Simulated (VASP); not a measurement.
# PbI2: GW quasiparticle gap

How does the gap of PbI2 change from the starting functional to GW? The cell is of the CdI2 type, one of the forms listed for this formula, which need not be the common one. The start is a cell from a database of measured crystal structures.

Main program and level: VASP 6.6.1; PBE; plane waves and PAW (Pb_d_GW, I_GW), in the first sound run; inputs show where later runs differ.

## Step 1: The structure

It takes space group P-3m1 (No. 164, trigonal). The conventional cell has a = 4.555 Å, b = 4.555 Å, c = 6.977 Å, α = 90.00°, β = 90.00°, γ = 120.00°. Nearest to Pb lie 6 I at 3.21 Å. Nearest to I lie 3 Pb at 3.21 Å. Farther neighbours and most contacts between anions are not listed.

Structure file:

```cif
data_structure
_symmetry_space_group_name_H-M 'P-3m1'
_symmetry_Int_Tables_number 164
_cell_length_a 4.5550
_cell_length_b 4.5550
_cell_length_c 6.9770
_cell_angle_alpha 90.000
_cell_angle_beta 90.000
_cell_angle_gamma 120.000
_cell_volume 125.36
loop_
_atom_site_label
_atom_site_type_symbol
_atom_site_symmetry_multiplicity
_atom_site_Wyckoff_symbol
_atom_site_fract_x
_atom_site_fract_y
_atom_site_fract_z
_atom_site_occupancy
Pb1 Pb 1 a 0.00000 0.00000 0.00000 1
I1 I 2 d 0.33333 0.66667 0.26500 1
```

## Step 2: Ground state

The orbitals come from a self-consistent PBE run with a tight EDIFF and a narrow smearing. KPOINTS_OPT adds the bands along a path, which shows whether the mesh holds the band edges.

File INCAR:

```
SYSTEM = PbI2
PREC = Accurate
ENCUT = 300
EDIFF = 1E-08
NELM = 100
ISMEAR = 0
SIGMA = 0.01
LREAL = .FALSE.
ALGO = Normal
GGA = PE
NBANDS = 21
LORBIT = 11
LWAVE = .TRUE.
LCHARG = .FALSE.
KPAR = 4
```

File POSCAR:

```
PbI2
1.0
    4.5550000000      0.0000000000      0.0000000000
   -2.2775000000      3.9447457142      0.0000000000
    0.0000000000      0.0000000000      6.9770000000
Pb I
1 2
Direct
    0.0000000000      0.0000000000      0.0000000000
    0.3333333333      0.6666666667      0.2650000000
    0.6666666667      0.3333333333      0.7350000000
```

File KPOINTS:

```
Automatic mesh
0
Gamma
3 3 4
0 0 0
```

File KPOINTS_OPT:

```
Line mode
12
Line-mode
Reciprocal
  0.00000000   0.00000000   0.00000000 GAMMA
  0.50000000   0.00000000   0.00000000 M

  0.50000000   0.00000000   0.00000000 M
  0.33333333   0.33333333   0.00000000 K

  0.33333333   0.33333333   0.00000000 K
  0.00000000   0.00000000   0.00000000 GAMMA

  0.00000000   0.00000000   0.00000000 GAMMA
  0.00000000   0.00000000   0.50000000 A

  0.00000000   0.00000000   0.50000000 A
  0.50000000   0.00000000   0.50000000 L

  0.50000000   0.00000000   0.50000000 L
  0.33333333   0.33333333   0.50000000 H

  0.33333333   0.33333333   0.50000000 H
  0.00000000   0.00000000   0.50000000 A

  0.50000000   0.00000000   0.50000000 L
  0.50000000   0.00000000   0.00000000 M

  0.33333333   0.33333333   0.00000000 K
  0.33333333   0.33333333   0.50000000 H
```

Potentials, in the order of the species: Pb_d_GW and I_GW (PBE family, release 64).

Started as:

```console
mpirun -np 8 vasp_std
```

The log of the run:

```text
[banner, memory and clock lines left out]
running    8 mpi-ranks, on    1 nodes
 distrk:  each k-point on    2 cores,    4 groups
 distr:  one band on    1 cores,    2 groups

 POSCAR found type information on POSCAR PbI
 POSCAR found :  2 types and       3 ions
|                                                                             |
|           W    W    AA    RRRRR   N    N  II  N    N   GGGG   !!!           |
|           W    W   A  A   R    R  NN   N  II  NN   N  G    G  !!!           |
|           W    W  A    A  R    R  N N  N  II  N N  N  G       !!!           |
|           W WW W  AAAAAA  RRRRR   N  N N  II  N  N N  G  GGG   !            |
|           WW  WW  A    A  R   R   N   NN  II  N   NN  G    G                |
|           W    W  A    A  R    R  N    N  II  N    N   GGGG   !!!           |
|                                                                             |
|     For optimal performance we recommend to set                             |
|       NCORE = 2 up to number-of-cores-per-socket                            |
|     NCORE specifies how many cores store one orbital (NPAR=cpu/NCORE).      |
|     This setting can greatly improve the performance of VASP for DFT.       |
|     The default, NCORE=1 might be grossly inefficient on modern             |
|     multi-core architectures or massively parallel machines. Do your [...]  |
|     Unfortunately you need to use the default for GW and RPA                |
|     calculations (for HF NCORE is supported but not extensively tested      |
|     yet).                                                                   |
|                                                                             |

 LDA part: xc-table for (Slater+PW92), standard interpolation
|                                                                             |
|           W    W    AA    RRRRR   N    N  II  N    N   GGGG   !!!           |
|           W    W   A  A   R    R  NN   N  II  NN   N  G    G  !!!           |
|           W    W  A    A  R    R  N N  N  II  N N  N  G       !!!           |
|           W WW W  AAAAAA  RRRRR   N  N N  II  N  N N  G  GGG   !            |
|           WW  WW  A    A  R   R   N   NN  II  N   NN  G    G                |
|           W    W  A    A  R    R  N    N  II  N    N   GGGG   !!!           |
|                                                                             |
|     The number of bands has been changed from the values supplied in [...]  |
|     The orbitals not found in the WAVECAR file will be initialized with     |
|     random numbers, which is usually adequate. For correlated               |
|     calculations, however, you should redo the groundstate calculation.     |
|     I found NBANDS = 21. Now, NBANDS = 22.                                  |
|                                                                             |

 POSCAR, INCAR and KPOINTS ok, starting setup
 FFT: planning ... GRIDC
 FFT: planning ... GRID_SOFT
 FFT: planning ... GRID
 WAVECAR not read
 entering main loop
       N       E                     dE             d eps       ncg     rms          rms(c)
DAV:   1     0.179883305754E+03    0.17988E+03   -0.96146E+03   592   0.106E+03
DAV:   2     0.493774080393E+01   -0.17495E+03   -0.16689E+03   578   0.342E+02
DAV:   3    -0.780948945913E+01   -0.12747E+02   -0.12656E+02   644   0.732E+01
DAV:   4    -0.868295608167E+01   -0.87347E+00   -0.87292E+00   726   0.153E+01
DAV:   5    -0.870400269465E+01   -0.21047E-01   -0.21046E-01   562   0.254E+00    0.176E+00
DAV:   6    -0.853470895088E+01    0.16929E+00   -0.29958E-01   680   0.545E+00    0.869E-01
DAV:   7    -0.852778344468E+01    0.69255E-02   -0.10321E-01   622   0.210E+00    0.390E-01
DAV:   8    -0.853221601916E+01   -0.44326E-02   -0.11156E-02   512   0.157E+00    0.885E-02
DAV:   9    -0.853254223671E+01   -0.32622E-03   -0.17549E-03   638   0.509E-01    0.322E-02
DAV:  10    -0.853255486275E+01   -0.12626E-04   -0.22263E-04   560   0.948E-02    0.122E-02
DAV:  11    -0.853256230522E+01   -0.74425E-05   -0.36720E-05   742   0.567E-02    0.463E-03
DAV:  12    -0.853256485614E+01   -0.25509E-05   -0.73965E-06   582   0.282E-02    0.179E-03
DAV:  13    -0.853256464085E+01    0.21529E-06   -0.78968E-07   598   0.107E-02    0.819E-04
DAV:  14    -0.853256469399E+01   -0.53137E-07   -0.26781E-07   628   0.533E-03    0.255E-04
DAV:  15    -0.853256466598E+01    0.28014E-07   -0.23014E-08   444   0.115E-03    0.121E-04
DAV:  16    -0.853256466549E+01    0.48567E-09   -0.34334E-09   286   0.613E-04
   1 F= -.85325647E+01 E0= -.85325647E+01  d E =0.000000E+00
 Start KPOINTS_OPT (optional k-point list driver)
k-point batch [1-10\108]
       N       E                     dE             ncg
DAV:   1    -0.264132464430E+04   -0.49732E+04      594
DAV:   2    -0.444587517144E+04   -0.18046E+04      552
DAV:   3    -0.458327368435E+04   -0.13740E+03      622
DAV:   4    -0.459193131300E+04   -0.86576E+01      706
DAV:   5    -0.459223148578E+04   -0.30017E+00      612
DAV:   6    -0.459225691428E+04   -0.25429E-01      748
DAV:   7    -0.459225741647E+04   -0.50218E-03      642
DAV:   8    -0.459225744343E+04   -0.26965E-04      690
DAV:   9    -0.459225744581E+04   -0.23830E-05      656
DAV:  10    -0.459225744606E+04   -0.24298E-06      440
DAV:  11    -0.459225744608E+04   -0.25781E-07      398
DAV:  12    -0.459225744609E+04   -0.31569E-08      386
[...]
k-point batch [101-108\108]
       N       E                     dE             ncg
DAV:   1    -0.839551768572E+03   -0.75842E+04      462
DAV:   2    -0.228722743922E+04   -0.14477E+04      436
DAV:   3    -0.239977255893E+04   -0.11255E+03      532
DAV:   4    -0.240499796584E+04   -0.52254E+01      496
DAV:   5    -0.240527010073E+04   -0.27213E+00      554
DAV:   6    -0.240528491649E+04   -0.14816E-01      508
DAV:   7    -0.240528534254E+04   -0.42605E-03      544
DAV:   8    -0.240528537499E+04   -0.32454E-04      510
DAV:   9    -0.240528537824E+04   -0.32464E-05      496
DAV:  10    -0.240528537853E+04   -0.29760E-06      356
DAV:  11    -0.240528537862E+04   -0.91718E-07      320
DAV:  12    -0.240528537863E+04   -0.72669E-09      284
 writing wavefunctions
```

It took 21 s on 8 MPI ranks of Intel Xeon Platinum 8488C (Sapphire Rapids), shared host; peak memory 1.4 GiB; 2.4 min of CPU time.

Lines that name or quote the potential files are left out of all logs, and their timing lines are given in words.

From OUTCAR (step 2):

```text
ion  position               nearest neighbor table
   1  0.000  0.000  0.000-   2 3.21   3 3.21   2 3.21   3 3.21   3 3.21   2 3.21
   2  0.333  0.667  0.265-   1 3.21   1 3.21   1 3.21
   3  0.667  0.333  0.735-   1 3.21   1 3.21   1 3.21

  LATTYP: Found a hexagonal cell.
 ALAT       =     4.5550000000
 C/A-ratio  =     1.5317233809

 Subroutine GETGRP returns: Found 12 space group operations
 (whereof 12 operations were pure point group operations)

The static configuration has the point symmetry D_3d.

 Found     10 irreducible k-points:

   k-points           NKPTS =     10   k-points in BZ     NKDIM =     10   number of bands    NBANDS=     22

   dimension x,y,z NGX =    28 NGY =   28 NGZ =   40
   dimension x,y,z NGXF=    56 NGYF=   56 NGZF=   80

   ENCUT  =  300.0 eV  22.05 Ry    4.70 a.u.   6.43  6.43  9.85*2*pi/ulx,y,z

   NELECT =      30.0000    total number of electrons

 k-points in reciprocal lattice and weights: Automatic mesh
   0.00000000  0.00000000  0.00000000       0.028
   0.33333333 -0.00000000  0.00000000       0.167
   0.33333333  0.33333333  0.00000000       0.056
   0.00000000  0.00000000  0.25000000       0.056
   0.33333333 -0.00000000  0.25000000       0.167
   0.00000000  0.33333333  0.25000000       0.167
   0.33333333  0.33333333  0.25000000       0.111
   0.00000000  0.00000000  0.50000000       0.028
   0.33333333 -0.00000000  0.50000000       0.167
   0.33333333  0.33333333  0.50000000       0.056

 average (electrostatic) potential at core
       1 -52.8808       2 -93.1026       3 -93.1026

 E-fermi :   2.2573

 k-point     1 :       0.0000    0.0000    0.0000
  band No.  band energies     occupation
    ...
     11       0.8035      2.00000
     12       0.8035      2.00000
     13       0.8977      2.00000
     14       0.8977      2.00000
     15       1.1182      2.00000
     16       4.2767      0.00000
     17       5.1818      0.00000
     18       5.1818      0.00000
     19       8.2268      0.00000
     20       9.3298      0.00000
    ...

 k-point     2 :       0.3333   -0.0000    0.0000
  band No.  band energies     occupation
    ...
     11      -0.4587      2.00000
     12      -0.0925      2.00000
     13       0.7714      2.00000
     14       1.0853      2.00000
     15       1.5098      2.00000
     16       4.6954      0.00000
     17       5.5127      0.00000
     18       6.0450      0.00000
     19       7.2676      0.00000
     20       9.2342      0.00000
    ...

 k-point     3 :       0.3333    0.3333    0.0000
  band No.  band energies     occupation
    ...
     11      -0.6997      2.00000
     12      -0.4984      2.00000
     13       0.2070      2.00000
     14       0.2070      2.00000
     15       1.1351      2.00000
     16       6.1366      0.00000
     17       6.1366      0.00000
     18       6.4160      0.00000
     19       8.2450      0.00000
     20       9.0027      0.00000
    ...

  Total        1.1828824      1.1828824      1.1620359     -0.0000000      0.0000000      0.0000000
  in kB       15.1173623     15.1173623     14.8509420     -0.0000000      0.0000000      0.0000000
  external PRESSURE =      15.0285555 kB  Pullay stress =       0.0000000 kB

  energy-cutoff  :      300.00
  volume of cell :      125.36
      direct lattice vectors                 reciprocal lattice vectors
     4.555000000  0.000000000  0.000000000     0.219538968  0.126750882  0.000000000
    -2.277500000  3.944745714  0.000000000     0.000000000  0.253501765  0.000000000
     0.000000000  0.000000000  6.977000000     0.000000000  0.000000000  0.143328078

 POSITION                                       TOTAL-FORCE (eV/Angst)
 -----------------------------------------------------------------------------------
      0.00000      0.00000      0.00000        -0.000000      0.000000      0.000000
     -0.00000      2.62983      1.84891         0.000000      0.000000      0.144367
      2.27750      1.31492      5.12809         0.000000     -0.000000     -0.144367
 -----------------------------------------------------------------------------------
    total drift:                               -0.000000     -0.000000      0.000000

  FREE ENERGIE OF THE ION-ELECTRON SYSTEM (eV)
  ---------------------------------------------------
  free  energy   TOTEN  =        -8.5325646655 eV

  energy  without entropy=       -8.5325646655  energy(sigma->0) =       -8.53256467

 total charge
# of ion       s       p       d       f       tot
--------------------------------------------------
    1        3.521   0.490   9.852   0.013  13.876
    2        1.620   3.111   0.016   0.000   4.747
    3        1.620   3.111   0.016   0.000   4.747
--------------------------------------------------
tot          6.762   6.712   9.884   0.013  23.370

[... 3 further parts left out ...]
```

Numbers from this step:

```
free energy (TOTEN)               : -8.533 eV
Fermi energy                      : 2.257 eV
pressure                          : 1.503 GPa
least gap on mesh and path        : 2.210 eV
least direct gap on mesh and path : 2.210 eV
```

The highest empty bands on the path are converged less tightly, to about 0.1 eV. The electronic bands at the labelled points (eV, zero at the valence-band top; v1 is the highest filled band, c1 the lowest empty one):

```
          point     v4     v3     v2     v1    c1    c2    c3    c4
              Γ  -1.02  -0.93  -0.93  -0.71  2.45  3.36  3.36  6.40
0.45 of the way  -1.65  -0.72  -0.71  -0.21  2.81  3.60  3.61  5.99
              M  -2.09  -1.57  -0.77  -0.38  2.86  3.70  4.75  5.09
0.45 of the way  -2.31  -1.51  -1.23  -0.48  3.49  3.92  4.70  5.48
              K  -2.32  -1.62  -1.62  -0.69  4.31  4.31  4.59  6.42
0.55 of the way  -1.30  -1.23  -0.68  -0.22  3.22  3.42  3.78  6.17
              Γ  -1.02  -0.93  -0.93  -0.71  2.45  3.36  3.36  6.40
0.45 of the way  -1.10  -0.83  -0.83  -0.31  2.35  3.27  3.27  6.53
              A  -1.16  -0.75  -0.75   0.00  2.21  3.17  3.17  6.42
0.45 of the way  -1.50  -1.34  -0.94  -0.38  3.09  3.70  3.96  6.14
              L  -1.73  -1.35  -1.14  -0.66  3.23  3.74  4.16  5.81
0.45 of the way  -2.14  -0.95  -0.87  -0.43  3.36  3.74  3.94  6.27
              H  -2.67  -0.77  -0.77  -0.08  3.37  3.37  4.17  7.06
0.55 of the way  -1.71  -1.22  -1.05  -0.21  3.12  3.86  4.01  6.17
              A  -1.16  -0.75  -0.75   0.00  2.21  3.17  3.17  6.42
      jump to L  -1.73  -1.35  -1.14  -0.66  3.23  3.74  4.16  5.81
0.45 of the way  -1.99  -1.08  -0.97  -0.79  3.13  3.96  4.10  5.49
              M  -2.09  -1.57  -0.77  -0.38  2.86  3.70  4.75  5.09
      jump to K  -2.32  -1.62  -1.62  -0.69  4.31  4.31  4.59  6.42
0.45 of the way  -2.49  -1.21  -1.21  -0.41  3.90  3.90  4.41  6.61
              H  -2.67  -0.77  -0.77  -0.08  3.37  3.37  4.17  7.06
```

Of the projections kept (Pb, I), the largest for each band there, as a share of the weight inside these atoms' spheres; weight between the spheres isn't counted:

```csv
point,v4,v3,v2,v1,c1,c2,c3,c4
Γ,I 0.90,I 0.98,I 0.98,I 0.92,Pb 0.62,Pb 0.74,Pb 0.74,I 0.58
M,I 0.85,I 0.91,I 0.98,I 0.83,Pb 0.60,Pb 0.63,I 0.55,I 0.78
K,I 0.81,I 0.97,I 0.97,I 0.77,I 0.55,I 0.55,Pb 0.53,I 0.85
Γ,I 0.90,I 0.98,I 0.98,I 0.92,Pb 0.62,Pb 0.74,Pb 0.74,I 0.58
A,I 0.91,I 0.98,I 0.98,I 0.78,Pb 0.71,Pb 0.77,Pb 0.77,I 0.75
L,I 0.84,I 0.87,I 0.98,I 0.86,I 0.58,Pb 0.62,Pb 0.58,I 0.71
```

The cell has a gap of 2.21 eV on mesh and path. Spin-orbit coupling is left out, which can shift or reorder these edges. Forces of up to 0.14 eV/Å remain in these settings.

## Step 3: Empty bands, functional PBE

ALGO = Exact makes the empty bands from the converged ground state in one step. LOPTICS writes the k-derivatives of the orbitals (WAVEDER), which give the long-wavelength limit of the screening.

File INCAR:

```
SYSTEM = PbI2
PREC = Accurate
ENCUT = 300
ISMEAR = 0
SIGMA = 0.01
LREAL = .FALSE.
GGA = PE
NBANDS = 632
ALGO = Exact
NELM = 1
LWAVE = .TRUE.
LCHARG = .FALSE.
LOPTICS = .TRUE.
NEDOS = 1000
CSHIFT = 0.1
```

POSCAR is that of step 2.

KPOINTS is that of step 2.

Started as:

```console
mpirun -np 8 vasp_std
```

The log of the run:

```text
[banner, memory and clock lines left out]
running    8 mpi-ranks, on    1 nodes
 distrk:  each k-point on    8 cores,    1 groups
 distr:  one band on    1 cores,    8 groups

 POSCAR found type information on POSCAR PbI
 POSCAR found :  2 types and       3 ions
 [... a notice as in an earlier step ...]

 LDA part: xc-table for (Slater+PW92), standard interpolation
 found WAVECAR, reading the header
  number of bands has changed, file:    22 present:   632
  trying to continue reading WAVECAR, but it might fail
 POSCAR, INCAR and KPOINTS ok, starting setup
 FFT: planning ... GRIDC
 FFT: planning ... GRID_SOFT
 FFT: planning ... GRID
 reading WAVECAR
 random initialization beyond band           22
 the WAVECAR file was read successfully
 initial charge from wavefunction
 entering main loop
       N       E                     dE             d eps       ncg     rms          rms(c)
DIA:   1    -0.853256466598E+01   -0.85326E+01    0.00000E+00     0   0.000E+00
   1 F= -.85325647E+01 E0= -.85325647E+01  d E =0.000000E+00
 writing wavefunctions
 optical routines
 imaginary and real dielectric function
 recalculating local potential from charge density
 direction            1
 direction            2
 direction            3
```

The job ended after 15 s (8 MPI ranks; peak memory 1.9 GiB; 1.7 min of CPU time).

Parts of OUTCAR (step 3):

```text
The static configuration has the point symmetry D_3d.

 Found     10 irreducible k-points:

   k-points           NKPTS =     10   k-points in BZ     NKDIM =     10   number of bands    NBANDS=    632

   NELECT =      30.0000    total number of electrons

 E-fermi :   2.0960

 k-point     1 :       0.0000    0.0000    0.0000
  band No.  band energies     occupation
    ...
     11       0.8035      2.00000
     12       0.8035      2.00000
     13       0.8976      2.00000
     14       0.8976      2.00000
     15       1.1182      2.00000
     16       4.2767      0.00000
     17       5.1818      0.00000
     18       5.1818      0.00000
     19       8.2269      0.00000
     20       9.3298      0.00000
    ...

 k-point     4 :       0.0000    0.0000    0.2500
  band No.  band energies     occupation
    ...
     11       0.7146      2.00000
     12       0.7146      2.00000
     13       1.0080      2.00000
     14       1.0080      2.00000
     15       1.5605      2.00000
     16       4.1576      0.00000
     17       5.0864      0.00000
     18       5.0864      0.00000
     19       8.3491      0.00000
     20       9.1523      0.00000
    ...

  Total        1.1829901      1.1829901      1.1621329      0.0000000     -0.0000000      0.0000000
  in kB       15.1187391     15.1187391     14.8521824      0.0000000     -0.0000000      0.0000000
  external PRESSURE =      15.0298869 kB  Pullay stress =       0.0000000 kB

 POSITION                                       TOTAL-FORCE (eV/Angst)
 -----------------------------------------------------------------------------------
      0.00000      0.00000      0.00000        -0.000000      0.000000      0.000000
     -0.00000      2.62983      1.84891         0.000000      0.000000      0.144345
      2.27750      1.31492      5.12809         0.000000     -0.000000     -0.144345
 -----------------------------------------------------------------------------------
    total drift:                               -0.000000      0.000000      0.000000

  FREE ENERGIE OF THE ION-ELECTRON SYSTEM (eV)
  ---------------------------------------------------
  free  energy   TOTEN  =        -8.5325646660 eV

  energy  without entropy=       -8.5325646660  energy(sigma->0) =       -8.53256467

 plasma frequency squared (from intraband transitions) (eV^2)
  --------------------------------------------------------------------------------------
       0.000       0.000       0.000
       0.000       0.000       0.000
       0.000       0.000       0.000

[... 11 parts as in an earlier step ...]

[... 1 further part left out ...]
```

The gap is read on the k-mesh alone, so it is an upper bound where the band edges lie off the mesh, and a coarse mesh can show a gap where there is none.

A gap read on the k-mesh alone can miss the band edges.

Numbers from this step:

```yaml
gap_on_the_k_mesh: 2.210 eV
least_direct_gap_on_the_k_mesh: 2.210 eV
```

WAVECAR now holds 632 bands for 30 electrons. Its independent-particle dielectric tensor has xx, yy, zz = 7.6, 7.6, 7.0 on this mesh. It isn't tested for convergence in mesh or bands and lacks local fields, and at a small direct gap a coarse mesh makes it too large, which overscreens the GW step.

(Continued in part 2 of 3.)

[Lines on the potential files, build, host, timing and source positions are cut from VASP's logs without a mark.]

[Logs are printed without paths, hosts, clocks, repeated set-up lines and the standing remarks that a program may print on its own settings, such as how far it seeks lower states.]

[Hosts, paths, dates, database ids (printed as entryN), source tags and the programs' standing remarks are cut or masked in the printed files.]

[Pressures printed for these runs are not shown converged in the cutoff: they can be off by several GPa and have the wrong sign.]

[In band tables of VASP the shares of atoms and orbitals are scaled to a sum of 1 inside the atoms' spheres.]
